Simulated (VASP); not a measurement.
# TePb (Fm-3m) in VASP: G0W0 quasiparticle levels with PBE

Aim: the G0W0 quasiparticle levels of TePb with PBE.

All numbers are computed with VASP 6.6.1; they aren't measurements. Logs are shortened: lines on timing, memory, paths and dates and some standing lists are left out, and cuts for length are marked.

### Step 1. The cell of the first run

Symmetry: Fm-3m, No. 225, cubic system. Conventional cell: a = 6.536 Å, b = 6.536 Å, c = 6.536 Å, α = 90.00°, β = 90.00°, γ = 90.00°. Within 4.3 Å of Pb (site symmetry m-3m) lie 6 Te at 3.27 Å. Te (site symmetry m-3m) has 6 Pb at 3.27 Å within 4.3 Å.

### Step 2. G0W0 quasiparticle levels, PBE

POSCAR

```
TePb
1.0
    0.0000000000      3.2678368520      3.2678368520
    3.2678368520      0.0000000000      3.2678368520
    3.2678368520      3.2678368520      0.0000000000
Pb Te
1 1
Direct
    0.0000000000      0.0000000000      0.0000000000
    0.5000000000      0.5000000000      0.5000000000
```

INCAR.step1

```
SYSTEM = TePb
ALGO     = Normal         ! electronic algorithm
EDIFF    = 1E-8           ! SCF threshold, eV
ENCUT    = 500            ! plane-wave cutoff, eV
GGA      = PE             ! functional
ISMEAR   = 0              ! smearing method
LASPH    = .True.         ! aspherical terms in the spheres
LCHARG   = .False.        ! write CHGCAR
LREAL    = .False.        ! projectors in reciprocal space
LWAVE    = .True.         ! write WAVECAR
NELM     = 80             ! most SCF steps
PREC     = Accurate       ! precision mode
SIGMA    = 0.01           ! smearing width, eV
```

INCAR.step2

```
SYSTEM = TePb
ALGO     = Exact          ! electronic algorithm
EDIFF    = 1E-8           ! SCF threshold, eV
ENCUT    = 500            ! plane-wave cutoff, eV
GGA      = PE             ! functional
ISMEAR   = 0              ! smearing method
ISTART   = 1            
LASPH    = .True.         ! aspherical terms in the spheres
LCHARG   = .False.        ! write CHGCAR
LOPTICS  = .True.         ! frequency-dependent dielectric function
LREAL    = .False.        ! projectors in reciprocal space
LWAVE    = .True.         ! write WAVECAR
NBANDS   = 51             ! bands
NELM     = 1              ! most SCF steps
PREC     = Accurate       ! precision mode
SIGMA    = 0.01           ! smearing width, eV
```

INCAR.step3

```
SYSTEM = TePb
ALGO     = EVGW0          ! electronic algorithm
EDIFF    = 1E-8           ! SCF threshold, eV
ENCUT    = 500            ! plane-wave cutoff, eV
ENCUTGW  = 60.0           ! cutoff of the response function
GGA      = PE             ! functional
ISMEAR   = 0              ! smearing method
ISTART   = 1            
LASPH    = .True.         ! aspherical terms in the spheres
LCHARG   = .False.        ! write CHGCAR
LREAL    = .False.        ! projectors in reciprocal space
LWAVE    = .False.        ! write WAVECAR
NBANDS   = 51             ! bands
NBANDSGW = 19           
NELMGW   = 1            
NOMEGA   = 48             ! frequency points
PREC     = Accurate       ! precision mode
PRECFOCK = Fast         
SIGMA    = 0.01           ! smearing width, eV
```

KPOINTS

```
k-points
0
Gamma
  2 2 2
  0 0 0
```

Potentials or basis: VASP PAW PBE potentials, release 64 (Pb_d_GW, Te_GW).

The run is started by

```bash
> cat potpaw_PBE.64/Pb_d_GW/POTCAR potpaw_PBE.64/Te_GW/POTCAR > POTCAR
> cp INCAR.step1 INCAR
> mpirun -np 1 vasp_std > vasp.out
> cp INCAR.step2 INCAR
> mpirun -np 1 vasp_std > vasp.out
> cp INCAR.step3 INCAR
> mpirun -np 1 vasp_std > vasp.out
```

OUTCAR:

```text
SYSTEM = TePb
   EDIFF = 1E-8
   ENCUT = 500
   ENCUTGW = 60.0
   GGA = PE
   ISMEAR = 0
   ISTART = 1
   LASPH = .True.
   LREAL = .False.
   NELMGW = 1
   PREC = Accurate
   PRECFOCK = Fast

 ion  position               nearest neighbor table
   1  0.000  0.000  0.000-   2 3.27   2 3.27   2 3.27   2 3.27   2 3.27   2 3.27
   2  0.500  0.500  0.500-   1 3.27   1 3.27   1 3.27   1 3.27   1 3.27   1 3.27

  LATTYP: Found a face centered cubic cell.
 ALAT       =     6.5356737040

  Lattice vectors:

 A1 = (   0.0000000000,   3.2678368520,   3.2678368520)
 A2 = (   3.2678368520,   0.0000000000,   3.2678368520)
 A3 = (   3.2678368520,   3.2678368520,   0.0000000000)

Analysis of symmetry for initial positions (statically):
=====================================================================
 Subroutine PRICEL returns:
 Original cell was already a primitive cell.

 Routine SETGRP: Setting up the symmetry group for a
 face centered cubic supercell.

 Subroutine GETGRP returns: Found 48 space group operations
 (whereof 48 operations were pure point group operations)
 out of a pool of 48 trial point group operations.

The static configuration has the point symmetry O_h .

Analysis of symmetry for dynamics (positions and initial velocities):
=====================================================================
 Subroutine PRICEL returns:
 Original cell was already a primitive cell.

 Routine SETGRP: Setting up the symmetry group for a
 face centered cubic supercell.

 Subroutine GETGRP returns: Found 48 space group operations
 (whereof 48 operations were pure point group operations)
 out of a pool of 48 trial point group operations.

The dynamic configuration has the point symmetry O_h .

 Subroutine INISYM returns: Found 48 space group operations
 (whereof 48 operations are pure point group operations),
 and found     1 'primitive' translations

----------------------------------------------------------------------------------------

                                     Primitive cell

  volume of cell :      69.7929

  direct lattice vectors                    reciprocal lattice vectors
     0.000000000  3.267836852  3.267836852    -0.153006415  0.153006415  0.153006415
     3.267836852  0.000000000  3.267836852     0.153006415 -0.153006415  0.153006415
[... 37 lines left out ...]

 Found      3 irreducible k-points:

 Following reciprocal coordinates:
            Coordinates               Weight
  0.000000  0.000000  0.000000      1.000000
  0.500000  0.000000  0.000000      4.000000
  0.500000  0.500000  0.000000      3.000000
   k-points           NKPTS =      3   k-points in BZ     NKDIM =      8   number of bands    NBANDS=     51
   number of dos      NEDOS =    301   number of ions     NIONS =      2
   total plane-waves  NPLWV =  46656
   dimension x,y,z NGX =    36 NGY =   36 NGZ =   36
   dimension x,y,z NGXF=    72 NGYF=   72 NGZF=   72
   ions per type =               1   1
   NGX,Y,Z   is equivalent  to a cutoff of  12.95, 12.95, 12.95 a.u.
   NGXF,Y,Z  is equivalent  to a cutoff of  25.90, 25.90, 25.90 a.u.
 SYSTEM =  TePb
   PREC   = accura    normal or accurate (medium, high low for compatibility)
   ISTART =      1    job   : 0-new  1-cont  2-samecut
   ICHARG =      0    charge: 1-file 2-atom 10-const
   ISPIN  =      1    spin polarized calculation?
   LNONCOLLINEAR =      F non collinear calculations
   LSORBIT =      F    spin-orbit coupling
   LASPH  =      T    aspherical Exc in radial PAW
   ENCUT  =  500.0 eV  36.75 Ry    6.06 a.u.   8.43  8.43  8.43*2*pi/ulx,y,z
   NELM   =     60;   NELMIN=  2; NELMDL=  0     # of ELM steps
   EDIFF  = 0.1E-07   stopping-criterion for ELM
   LREAL  =      F    real-space projection
   EDIFFG = 0.1E-06   stopping-criterion for IOM
   NSW    =      0    number of steps for IOM
   IBRION =     -1    ionic relax: 0-MD 1-quasi-New 2-CG
   NFREE  =      0    steps in history (QN), initial steepest desc. (CG)
   ISIF   =      0    stress and relaxation
   ISYM   =      3    0-nonsym 1-usesym 2-fastsym
   POTIM  = 0.5000    time-step for ionic-motion
   TEBEG  =    0.0;   TEEND  =   0.0 temperature during run
   PSTRESS=    0.0 pullay stress
   NELECT =      22.0000    total number of electrons
   NUPDOWN=      -1.0000    fix difference up-down
   EMIN   =  10.00;   EMAX   =-10.00  energy-range for DOS
   EFERMI =   0.00;   METHOD = LEGACY
   ISMEAR =     0;   SIGMA  =   0.01  broadening in eV -4-tet -1-fermi 0-gaus
   EFERMI_NEDOS =   21; number of points for ismear=-14 and -15
   IALGO  =     38    algorithm
   IMIX   =      4    mixing-type and parameters
     AMIX     =   0.40;   BMIX     =  1.00
     AMIX_MAG =   1.60;   BMIX_MAG =  1.00
  volume/ion in A,a.u.               =      34.90       235.49
  Fermi-wavevector in a.u.,A,eV,Ry     =   1.114154  2.105446 16.889455  1.241340
  Thomas-Fermi vector in A             =   2.250746
   LORBIT       =      0    0 simple, 1 ext, 2 COOP (PROOUT), +10 PAW based schemes
   GGA     = PE    functional components
   LHFCALC =     T    Hartree Fock is set to
   PRECFOCK=fast      Normal, Fast or Accurate (Low or Medium for compatibility)
   ENCUT4O =  -1.0   cutoff for four orbital integrals eV
   NKREDX  =     1    reduce k-point grid by
   NKREDY  =     1    reduce k-point grid by
   NKREDZ  =     1    reduce k-point grid by
   AEXX    =    1.0000 exact exchange contribution
   HFSCREEN=    0.0000 screening length (either q_TF or 0.3 A-1)
   HFSCREENC=   0.0000 screening length for correlation (either q_TF or 0.3 A-1)
   ENCUTFOCK=  -1.0 apply spherical cutoff to Coloumb kernel
   IVDW    =     0    specifies the selected vdW correction
   LEPSILON=     F    determine dielectric tensor
   LRPA    =     F    only Hartree local field effects (RPA)
   LRPAFORCE           =     F    calculate RPA forces
   ENCUTGW             =  60.0    cutoff for response function in eV
   ENCUTGWSOFT         =  48.0    soft cutoff for Coulomb kernel in GW response function in eV
   ENCUTLF             =  -1.0    cutoff for local field effects
   NELMGW              =     1    number of iterations in solving QP/BSE equation
   NELMHF              =     1    number of iterations in the inner HF iteration
   NKREDLFX            =     1    NKREDLFY  =   1   NKREDLFZ  =   1
 non-spin polarized calculation
 Gauss-broadening in eV      SIGMA  =   0.01
  energy-cutoff  :      500.00
  volume of cell :       69.79
 maximum number of plane-waves:      1807
 NGX is ok and might be reduce to    36
  NGX = 18; NGY = 18; NGZ = 18
   NGX = 17   NGY = 17   NGZ = 17
 maximum number of plane-waves:        80
 NGX is ok and might be reduce to    12

 QP shifts <psi_nk| G(iteration)W_0 |psi_nk>: iteration 1
 for sc-GW calculations column KS-energies equals QP-energies in previous step
 and V_xc(KS)=  KS-energies - (<T + V_ion + V_H > + <T+V_H+V_ion>^1  + <V_x>^1)

 k-point   1 :       0.0000    0.0000    0.0000
  band No.  KS-energies  QP-energies   sigma(KS)   V_xc(KS)     V^pw_x(r,r')   Z            occupation Imag(sigma)

      1    -135.9586    -163.9643     -29.6217       5.4444     -36.1981       0.7987       2.0000       1.0568
      2     -13.2739     -21.6727     -20.1137      -9.8446     -25.2890       0.8179       2.0000       0.9796
      3     -13.2739     -21.6727     -20.1137      -9.8446     -25.2890       0.8179       2.0000       0.9796
      4     -13.2739     -21.6727     -20.1137      -9.8446     -25.2890       0.8179       2.0000       0.9796
      5     -13.2701     -21.6532     -20.1646      -9.8762     -25.3712       0.8148       2.0000       1.0012
      6     -13.2701     -21.6532     -20.1646      -9.8762     -25.3712       0.8148       2.0000       1.0012
[... 44 lines left out ...]
      5     -13.2522     -21.6323     -20.1417      -9.8525     -25.3193       0.8145       2.0000       0.9724
      6     -13.2522     -21.6323     -20.1417      -9.8525     -25.3193       0.8145       2.0000       0.9724
[... 11 lines left out ...]
     18      14.6366      15.2610      -7.2369      -7.9730      -2.8831       0.8483       0.0000      -0.9351
     19      15.3083      16.1149      -6.8226      -7.7779      -2.2041       0.8444       0.0000      -0.9495
```

OUTCAR.step2:

```text
SYSTEM = TePb
   EDIFF = 1E-8
   ENCUT = 500
   GGA = PE
[... 611 lines left out ...]
  --------------------------------------------------------------------------------------------------------------
     0.00000   372.74687   372.74687   372.74687     0.00000     0.00000    -0.00000
     2.09685  -202.33664  -202.33664  -202.33664    -0.00000     0.00000     0.00000
     4.19370   -28.10666   -28.10666   -28.10666    -0.00000    -0.00000     0.00000
     6.29055   -13.76841   -13.76841   -13.76841    -0.00000    -0.00000     0.00000
     8.38740    -5.71655    -5.71655    -5.71655    -0.00000     0.00000     0.00000
    10.48425    -6.53091    -6.53091    -6.53091    -0.00000    -0.00000     0.00000
[... 92 lines left out ...]
   205.49135     0.98040     0.98040     0.98040    -0.00000    -0.00000     0.00000
   207.58820     0.98080     0.98080     0.98080    -0.00000    -0.00000     0.00000
```

Wall time 96 s (1 thread of Intel Xeon Platinum 8259CL at 2.50GHz (Skylake/Cascade Lake), shared host); peak memory 0.61 GiB.

What came out:

| Property | Result |
| --- | --- |
| Band gap on the k mesh, mean-field level | 0.65 eV, direct |
| Quasiparticle gap | 1.24 eV |
| Least direct quasiparticle gap | 1.24 eV |

Caveat: the k points lie up to 0.83 Å⁻¹ apart; screening cutoff and mesh are small and nothing is extrapolated, so the quasiparticle values aren't converged; spin-orbit coupling is left out, which moves the levels of the heavy elements. A k mesh can miss the band edges.

Refining the calculation:

The output of the VASP run above holds a warning:

```
Automatic setting of frequency mesh for GW failed. Frequency mesh
properly not suitable for determining QP energies. Consider
increasing number of kpoints.
```

The frequency grid, with NOMEGA = 48 and OMEGAMAX left to VASP, is too coarse for a Kohn–Sham gap of 0.65 eV. The warning speaks of k-points, but it appears when OMEGAMAX/NOMEGA is more than about half the Kohn–Sham gap, and a denser frequency grid ends it on the same k mesh.

The run was repeated with these lines in the INCAR, all else as before:

```
NOMEGA = 112
OMEGAMAX = 30
```

The warning no longer appears. A third run, with NOMEGA = 208, tests whether that is enough.

|  | first run | second run | third run |
| --- | --- | --- | --- |
| quasiparticle gap (eV) | 1.24 | 0.90 | 0.90 |

The coarse grid made the gap 0.34 eV too wide. Refining further doesn't move it, so about 0.90 eV is the value to keep from these settings. The k mesh, the bands and the response cutoff are unchanged, so this says nothing about their convergence.

All runs used VASP 6.6.1, the later ones in a build with local bug fixes that don't change this comparison. The second took 47 s on one core of an Intel Xeon 6975P-C, on a shared host.
